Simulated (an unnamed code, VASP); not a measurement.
# ZnO (zincite) in two plane-wave programs, part 3 of 3

Wanted: the spread between two codes on one cell, functional and k mesh. The cell is taken from a series of runs on this material, whose earlier steps may have relaxed, scaled, displaced or heated it; both programs get it as it stands.

VASP 6.6.1 and the unnamed code.

So far: Starting point; the unnamed code: zone-centre phonons, LDA; VASP: zone-centre phonons, LDA.

## 3. VASP: zone-centre phonons, LDA (continued)

Level of this step: LDA; plane waves and PAW (Zn, O) (VASP).

Numbers of over 12 decimals in the logs are rounded to 6 here.

OUTCAR, selected parts (step 3):

```text
ion  position               nearest neighbor table
   1  0.333  0.667  0.500-   3 1.96   3 1.96   3 1.96   4 1.97
   2  0.667  0.333  0.000-   4 1.96   4 1.96   4 1.96   3 1.97
   3  0.667  0.333  0.379-   1 1.96   1 1.96   1 1.96   2 1.97
   4  0.333  0.667  0.879-   2 1.96   2 1.96   2 1.96   1 1.97

  LATTYP: Found a hexagonal cell.
 ALAT       =     3.2186234169
 C/A-ratio  =     1.6165760797

 Subroutine GETGRP returns: Found 12 space group operations
 (whereof  6 operations were pure point group operations)

The static configuration has the point symmetry C_3v.
 The point group associated with its full space group is C_6v.

 Found     48 irreducible k-points:

   k-points           NKPTS =     48   k-points in BZ     NKDIM =     48   number of bands    NBANDS=     24

   dimension x,y,z NGX =    28 NGY =   28 NGZ =   42
   dimension x,y,z NGXF=    56 NGYF=   56 NGZF=   84

   ENCUT  =  600.0 eV  44.10 Ry    6.64 a.u.   6.43  6.43 10.39*2*pi/ulx,y,z

   NELECT =      36.0000    total number of electrons

 k-points in reciprocal lattice and weights: Automatic mesh
   0.00000000  0.00000000  0.00000000       0.002
   0.11111111  0.00000000  0.00000000       0.012
   0.22222222  0.00000000  0.00000000       0.012
   0.33333333  0.00000000  0.00000000       0.012
   0.44444444  0.00000000  0.00000000       0.012
   0.11111111  0.11111111  0.00000000       0.012
   0.22222222  0.11111111  0.00000000       0.025
   0.33333333  0.11111111  0.00000000       0.025
   0.44444444  0.11111111  0.00000000       0.012
[...]
0.33333333  0.22222222  0.50000000       0.025
   0.33333333  0.33333333  0.50000000       0.004

 average (electrostatic) potential at core
       1 -36.9256       2 -36.9256       3 -74.2189       4 -74.2189

[...]
3.218623417  0.000000000  0.000000000     0.310691830  0.179378012  0.000000000
    -1.609311708  2.787409644  0.000000000     0.000000000  0.358756024  0.000000000
     0.000000000  0.000000000  5.203149625     0.000000000  0.000000000  0.192191283

 POSITION                                       TOTAL-FORCE (eV/Angst)
 -----------------------------------------------------------------------------------
      0.00000      1.85827      2.60290         0.000000     -0.000000      0.001055
      1.60931      0.92914      0.00132        -0.000000      0.000000      0.001055
      1.60931      0.92914      1.97072         0.000000      0.000000     -0.001055
      0.00000      1.85827      4.57230        -0.000000     -0.000000     -0.001055
 -----------------------------------------------------------------------------------
    total drift:                               -0.000000     -0.000001     -0.000795

 MACROSCOPIC STATIC DIELECTRIC TENSOR (including local field effects in DFT)
 ------------------------------------------------------
           5.864198     0.000000     0.000000
           0.000000     5.864198     0.000000
           0.000000    -0.000000     5.630800
 ------------------------------------------------------

 PIEZOELECTRIC TENSOR (including local field effects)  for field in x, y, z        (C/m^2)
          XX          YY          ZZ          XY          YZ          ZX
  --------------------------------------------------------------------------------
  x     0.00000    -0.00000     0.00000     0.00000     0.00000     0.41004
  y    -0.00000     0.00000     0.00000    -0.00000     0.41004     0.00000
  z     0.38162     0.38162    -0.77595     0.00000     0.00000     0.00000

 BORN EFFECTIVE CHARGES (including local field effects) (in |e|, cummulative output)
 ---------------------------------------------------------------------------------
 ion    1
    1     2.10936     0.00000     0.00000
    2     0.00000     2.10936    -0.00000
    3    -0.00000    -0.00000     2.15739
 ion    2
    1     2.10936     0.00000    -0.00000
    2     0.00000     2.10936     0.00000
    3     0.00000     0.00000     2.15739
 ion    3
    1    -2.10936    -0.00000    -0.00000
    2    -0.00000    -2.10936    -0.00000
    3    -0.00000    -0.00000    -2.15739
 ion    4
    1    -2.10936    -0.00000     0.00000
    2    -0.00000    -2.10936     0.00000
    3     0.00000     0.00000    -2.15739

 Eigenvectors and eigenvalues of the dynamical matrix
 ----------------------------------------------------

   1 f  =   16.120430 THz   101.287652 2PiTHz  537.719679 cm-1    66.668713 meV
             X         Y         Z           dx          dy          dz
      0.000000  1.858273  2.602896    -0.000000    0.000000   -0.083486
      1.609312  0.929137  0.001321     0.000000   -0.000000    0.083486
      1.609312  0.929137  1.970725     0.000000   -0.000000   -0.702161
      0.000000  1.858273  4.572300    -0.000000    0.000000    0.702161

   2 f  =   12.786320 THz    80.338820 2PiTHz  426.505740 cm-1    52.879948 meV
             X         Y         Z           dx          dy          dz
      0.000000  1.858273  2.602896     0.102965    0.245504    0.000000
      1.609312  0.929137  0.001321    -0.102965   -0.245504    0.000000
      1.609312  0.929137  1.970725    -0.253359   -0.604099   -0.000000
      0.000000  1.858273  4.572300     0.253359    0.604099   -0.000000

   3 f  =   12.786320 THz    80.338820 2PiTHz  426.505740 cm-1    52.879948 meV
             X         Y         Z           dx          dy          dz
      0.000000  1.858273  2.602896     0.245504   -0.102965   -0.000000
      1.609312  0.929137  0.001321    -0.245504    0.102965   -0.000000
      1.609312  0.929137  1.970725    -0.604099    0.253359    0.000000
      0.000000  1.858273  4.572300     0.604099   -0.253359    0.000000

   4 f  =   11.836014 THz    74.367871 2PiTHz  394.806938 cm-1    48.949800 meV
             X         Y         Z           dx          dy          dz
      0.000000  1.858273  2.602896    -0.121203   -0.289002    0.000000
      1.609312  0.929137  0.001321    -0.121203   -0.289002    0.000000
      1.609312  0.929137  1.970725     0.245149    0.584542   -0.000000
      0.000000  1.858273  4.572300     0.245149    0.584542   -0.000000

   5 f  =   11.836014 THz    74.367871 2PiTHz  394.806938 cm-1    48.949800 meV
             X         Y         Z           dx          dy          dz
      0.000000  1.858273  2.602896     0.289002   -0.121203    0.000000
      1.609312  0.929137  0.001321     0.289002   -0.121203    0.000000
      1.609312  0.929137  1.970725    -0.584542    0.245149   -0.000000
      0.000000  1.858273  4.572300    -0.584542    0.245149   -0.000000

   6 f  =   11.278821 THz    70.866919 2PiTHz  376.220957 cm-1    46.645433 meV
             X         Y         Z           dx          dy          dz
      0.000000  1.858273  2.602896    -0.000000    0.000000    0.314308
      1.609312  0.929137  0.001321    -0.000000    0.000000    0.314308
      1.609312  0.929137  1.970725     0.000000   -0.000000   -0.633412
      0.000000  1.858273  4.572300     0.000000   -0.000000   -0.633412

   7 f  =    7.707612 THz    48.428356 2PiTHz  257.098270 cm-1    31.876109 meV
             X         Y         Z           dx          dy          dz
      0.000000  1.858273  2.602896    -0.000000   -0.000000   -0.702161
      1.609312  0.929137  0.001321    -0.000000   -0.000000    0.702161
      1.609312  0.929137  1.970725     0.000000    0.000000    0.083486
      0.000000  1.858273  4.572300     0.000000    0.000000   -0.083486

   8 f  =    2.793689 THz    17.553263 2PiTHz   93.187419 cm-1    11.553762 meV
             X         Y         Z           dx          dy          dz
      0.000000  1.858273  2.602896     0.253364    0.604096    0.000000
      1.609312  0.929137  0.001321    -0.253364   -0.604096    0.000000
      1.609312  0.929137  1.970725     0.102967    0.245504    0.000000
      0.000000  1.858273  4.572300    -0.102967   -0.245504    0.000000

   9 f  =    2.793689 THz    17.553263 2PiTHz   93.187419 cm-1    11.553762 meV
             X         Y         Z           dx          dy          dz
      0.000000  1.858273  2.602896    -0.604096    0.253364   -0.000000
      1.609312  0.929137  0.001321     0.604096   -0.253364   -0.000000
      1.609312  0.929137  1.970725    -0.245504    0.102967   -0.000000
      0.000000  1.858273  4.572300     0.245504   -0.102967   -0.000000

  10 f/i=    0.002374 THz     0.014913 2PiTHz    0.079173 cm-1     0.009816 meV
             X         Y         Z           dx          dy          dz
      0.000000  1.858273  2.602896    -0.133545    0.619640    0.000000
      1.609312  0.929137  0.001321    -0.133545    0.619640    0.000000
      1.609312  0.929137  1.970725    -0.066026    0.306355    0.000000
      0.000000  1.858273  4.572300    -0.066026    0.306355    0.000000

  11 f/i=    0.002374 THz     0.014913 2PiTHz    0.079173 cm-1     0.009816 meV
             X         Y         Z           dx          dy          dz
      0.000000  1.858273  2.602896     0.619640    0.133545   -0.000000
      1.609312  0.929137  0.001321     0.619640    0.133545   -0.000000
      1.609312  0.929137  1.970725     0.306355    0.066026   -0.000000
      0.000000  1.858273  4.572300     0.306355    0.066026   -0.000000

  12 f/i=    0.014093 THz     0.088548 2PiTHz    0.470086 cm-1     0.058283 meV
             X         Y         Z           dx          dy          dz
      0.000000  1.858273  2.602896     0.000000    0.000000    0.633412
      1.609312  0.929137  0.001321     0.000000    0.000000    0.633412
      1.609312  0.929137  1.970725     0.000000    0.000000    0.314308
      0.000000  1.858273  4.572300     0.000000    0.000000    0.314308

 MACROSCOPIC STATIC DIELECTRIC TENSOR IONIC CONTRIBUTION
 ------------------------------------------------------
           4.683008     0.000000     0.000000
           0.000000     4.683008    -0.000000
           0.000000    -0.000000     5.382691
 ------------------------------------------------------

 ELASTIC MODULI CONTR FROM IONIC RELAXATION (kBar)
 Direction    XX          YY          ZZ          XY          YZ          ZX
 --------------------------------------------------------------------------------
 XX        -675.3671    269.3823    395.8156     -0.0000      0.0000     -0.0000
 YY         269.3823   -675.3671    395.8156     -0.0000     -0.0000      0.0000
 ZZ         395.8156    395.8156   -771.8021      0.0000     -0.0000      0.0000
 XY          -0.0000     -0.0000      0.0000   -472.3747      0.0000     -0.0000
 YZ          -0.0000     -0.0000     -0.0000      0.0000   -180.3505     -0.0000
 ZX          -0.0000      0.0000      0.0000      0.0000     -0.0000   -175.8623
 --------------------------------------------------------------------------------

 PIEZOELECTRIC TENSOR IONIC CONTR  for field in x, y, z        (C/m^2)
          XX          YY          ZZ          XY          YZ          ZX
  --------------------------------------------------------------------------------
  x    -0.00000     0.00000     0.00000    -0.00000    -0.00000    -0.85393
  y     0.00000    -0.00000    -0.00000     0.00000    -0.86476    -0.00000
  z    -0.98359    -0.98359     1.91790    -0.00000     0.00000    -0.00000
```

With a direct gap this small, the dielectric response converges slowly with the mesh, so tensor and charges are uncertain; a mesh that holds the point of the least gap tends to give too large a tensor.

## 4. Comparison

Known differences besides the potentials themselves: fixed occupations in the unnamed code, narrow Gaussian smearing in VASP; VASP's run holds the zone centre alone; VASP's response is taken on the typed mesh, the unnamed code refines its own for the field response alone; the cutoff is 420 eV in the unnamed code and 600 eV in VASP; VASP's log shows a relativistic correction to its local exchange, the unnamed code's none; VASP's log repeats an internal error in its field response. Total energies have different zeros and are not compared.

Compared:

```tsv
quantity	unnamed code	VASP	difference
ε∞ xx	5.17	5.86	-11.77 %
ε∞ yy	5.17	5.86	-11.77 %
ε∞ zz	5.23	5.63	-7.16 %
Born charge of Zn1 (mean of the diagonal) (e)	2.12	2.13	-0.01
Born charge of O3 (mean of the diagonal) (e)	-2.12	-2.13	+0.01
optical mode 1 to 2 (cm⁻¹)	94.6	93.2	+1.53 %
optical mode 3 (cm⁻¹)	253.9	257.1	-1.23 %
optical mode 4 (cm⁻¹)	365.9	376.2	-2.76 %
optical mode 5 to 6 (cm⁻¹)	384.9	394.8	-2.50 %
optical mode 7 to 8 (cm⁻¹)	416.1	426.5	-2.45 %
optical mode 9 (cm⁻¹)	530.8	537.7	-1.28 %
```

Modes are paired by rising frequency, not by their patterns, so a pair may set unlike modes beside each other; they are those without the splitting of longitudinal modes.

## 5. Summary of results

```json
{"difference in ε∞ xx (zone-centre phonons, LDA)": "-12 %"}
```

In words: The difference in ε∞ xx is -12 % (zone-centre phonons, LDA), beyond the 5 % picked in this series as the mark of a large difference. What causes the difference of the zone-centre phonons, LDA pair stays open here. Such differences can come from data sets, numerical settings and the points named under the comparisons, not from the functional's error against experiment.

What the underlying runs cost (LDA, ZnO, 4 atoms, k-mesh 9×9×6), on shared hosts:

| program | run | cutoff | q-mesh | hardware | wall time |
| --- | --- | --- | --- | --- | --- |
| VASP | DFPT phonons and dielectric response | 600 eV | – | 2 MPI ranks of AMD EPYC 9B14 (Zen 4) | not given |
| unnamed code | DFPT phonons | 420 eV | 3×3×2 | 4 threads of Arm Neoverse V2 | 4.1 min |

## Going back: too coarse a k mesh for the dielectric tensor

The dielectric tensor of VASP's phonon run of ZnO at LDA comes from a 9×9×6 mesh. It converges far more slowly with the k mesh than the energy does, because the transitions with the least energy weigh most and often lie in a small part of the zone. VASP doesn't warn of that, so only denser meshes can show it.

The rerun has a denser mesh (without the modes, to save time). Changes to INCAR:

```diff
-IBRION = 8
-KPAR = 2
+KPAR = 1
```

KPOINTS:

```
Automatic mesh
0
Gamma
27 27 18
0 0 0
```

VASP rounds the bands to 32 for these ranks. The runs of the test:

| run | k mesh | ε∞ xx | ε∞ zz |
| --- | --- | --- | --- |
| first run | 9×9×6 | 5.864 | 5.631 |
| the same again | 9×9×6 | 5.864 | 5.631 |
| test | 14×14×9 | 5.215 | 5.204 |
| test | 18×18×12 | 5.123 | 5.150 |
| rerun | 27×27×18 | 5.090 | 5.138 |

The last step of the series changes these results by at most 0.034 in ε∞, which is about how well the rerun is converged in this setting. The first run was on 2 MPI ranks of AMD EPYC 9B14 (Zen 4), shared host. The new runs used another build of VASP 6.6.1, on 16 MPI ranks of AMD EPYC (Zen 4) in a virtual machine, shared host.

ε∞ xx goes from 5.864 to 5.090 (-13.2 %) and ε∞ zz goes from 5.631 to 5.138 (-8.8 %). These values supersede the first ones. Other numbers and conclusions above still rest on the first settings, and may be off too.

Beside the unnamed code, whose run is unchanged and keeps its own mesh (differences are the unnamed code less VASP):

| quantity | unnamed code | VASP, first | VASP, rerun | difference, first | difference, rerun |
| --- | --- | --- | --- | --- | --- |
| ε∞ xx | 5.174 | 5.864 | 5.090 | -0.690 | +0.084 |
| ε∞ zz | 5.228 | 5.631 | 5.138 | -0.403 | +0.090 |
| mean Born charge of the first Zn (e) | 2.117 | 2.125 | 2.104 | -0.008 | +0.013 |
| mean Born charge of the first O (e) | -2.117 | -2.125 | -2.104 | +0.008 | -0.013 |

The rerun lies closer to the unnamed code in some rows, and farther from it in others.

[Lines on the potential files, build, host, timing and source positions are cut from VASP's logs without a mark.]

[Logs are printed without paths, hosts, clocks, repeated set-up lines and the standing remarks that a program may print on its own settings, such as how far it seeks lower states.]

[Hosts, paths, dates, database ids (printed as entryN), source tags and the programs' standing remarks are cut or masked in the printed files.]

[VASP runs that did not converge can be left out without a line of their own.]
